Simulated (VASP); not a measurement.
**KEu3: single point with PBE**

Crystal: KEu3.

```
CELL_PARAMETERS angstrom
0.00000 4.66526 4.66526
4.66526 0.00000 4.66526
4.66526 4.66526 0.00000
ATOMIC_POSITIONS crystal
Eu 0.50000 0.50000 0.50000
Eu 0.75000 0.75000 0.75000
Eu 0.25000 0.25000 0.25000
K 0.00000 0.00000 0.00000
```

```
Program                : VASP 6.6.1
Task                   : single point
Functional             : PBE
Potentials or basis    : VASP PAW PBE potentials, release 64 (Eu, K_sv)
Cutoff                 : 520 eV
k mesh                 : 4 × 4 × 4
Occupations            : gaussian, width 0.1 eV
Spin                   : collinear spin, ferromagnetic start
Starting moments       : [7.0, 7.0, 7.0, 0.0] μB
Dipole correction      : no
Further INCAR settings : ALGO = Normal; EDIFF = 1e-07; NBANDS = 42
```

```json
{
  "Pressure": "-0.4 GPa",
  "Net moment": "22.13 μB per cell",
  "Site moments": "Eu +6.73; K +0.01 μB",
  "Valence electrons inside the program's atomic spheres": "Eu 14.73; K 7.57"
}
```

Levels at points of the mesh, in eV from the Fermi level:
Spin up:
| k point | band 37 | band 38 | band 39 | band 40 | band 41 | band 42 |
| --- | --- | --- | --- | --- | --- | --- |
| (0.00, 0.00, 0.00) | -0.36 | -0.34 | -0.34 | -0.34 | 0.16 | 0.16 |
| (0.50, 0.00, 0.00) | -0.37 | -0.37 | -0.34 | -0.03 | -0.03 | 0.17 |
| (0.50, 0.50, 0.00) | -0.38 | -0.37 | -0.37 | -0.37 | -0.36 | 0.58 |
Spin down:
| k point | band 15 | band 16 | band 17 | band 18 | band 19 | band 20 | band 21 | band 22 |
| --- | --- | --- | --- | --- | --- | --- | --- | --- |
| (0.00, 0.00, 0.00) | -14.56 | -14.56 | -3.18 | 0.30 | 0.30 | 0.81 | 0.81 | 0.81 |
| (0.50, 0.00, 0.00) | -14.56 | -14.56 | -1.76 | -1.35 | 0.64 | 0.64 | 0.78 | 0.95 |
| (0.50, 0.50, 0.00) | -14.56 | -14.56 | -1.25 | -1.02 | -0.56 | -0.37 | 1.14 | 1.14 |

It took 25 min on 1 thread of Oxide Virtual Turin-like Processor (shared host), peak memory 0.48 GiB.

Caveat: spin-orbit coupling is left out, which moves the levels of the heavy elements; without U or exact exchange the f levels are misplaced, which can close gaps and shift moments and volumes. The state reached can hang on the start; a lower one may exist.

Follow-up:

There is a warning in the output of the VASP run above:

```
Your highest band is occupied at some k-points! Unless you are
performing a calculation for an insulator or semiconductor, without
unoccupied bands, you have included TOO FEW BANDS!! Please increase
the parameter NBANDS in file INCAR to ensure that the highest band
is unoccupied at all k-points. It is always recommended to include
a few unoccupied bands to accelerate the convergence of
molecular-dynamics runs (even for insulators or semiconductors),
since the presence of unoccupied bands improves wavefunction
prediction and helps to suppress 'band-crossings'.
```

With 42 bands the highest one wasn't always empty. A run without an empty band can't tell whether further states should be occupied, and if they should, its results are off.

So the calculation was run again with this line in the INCAR, and nothing else changed:

```
NBANDS = 59
```

The warning no longer appears.

|  | first run | second run |
| --- | --- | --- |
| size of the cell's net moment (μB) | 22.13 | 22.13 |

Here the values hardly move, which could only be known by checking.

Both runs used VASP 6.6.1, the later one in a build with local bug fixes. The second took 5.8 min on one core of an Intel Xeon 6975P-C, on a shared host.

The calculation was launched with:

```sh
cat potpaw_PBE.64/Eu/POTCAR potpaw_PBE.64/K_sv/POTCAR > POTCAR
mpirun -np 1 vasp_std > vasp.out
```
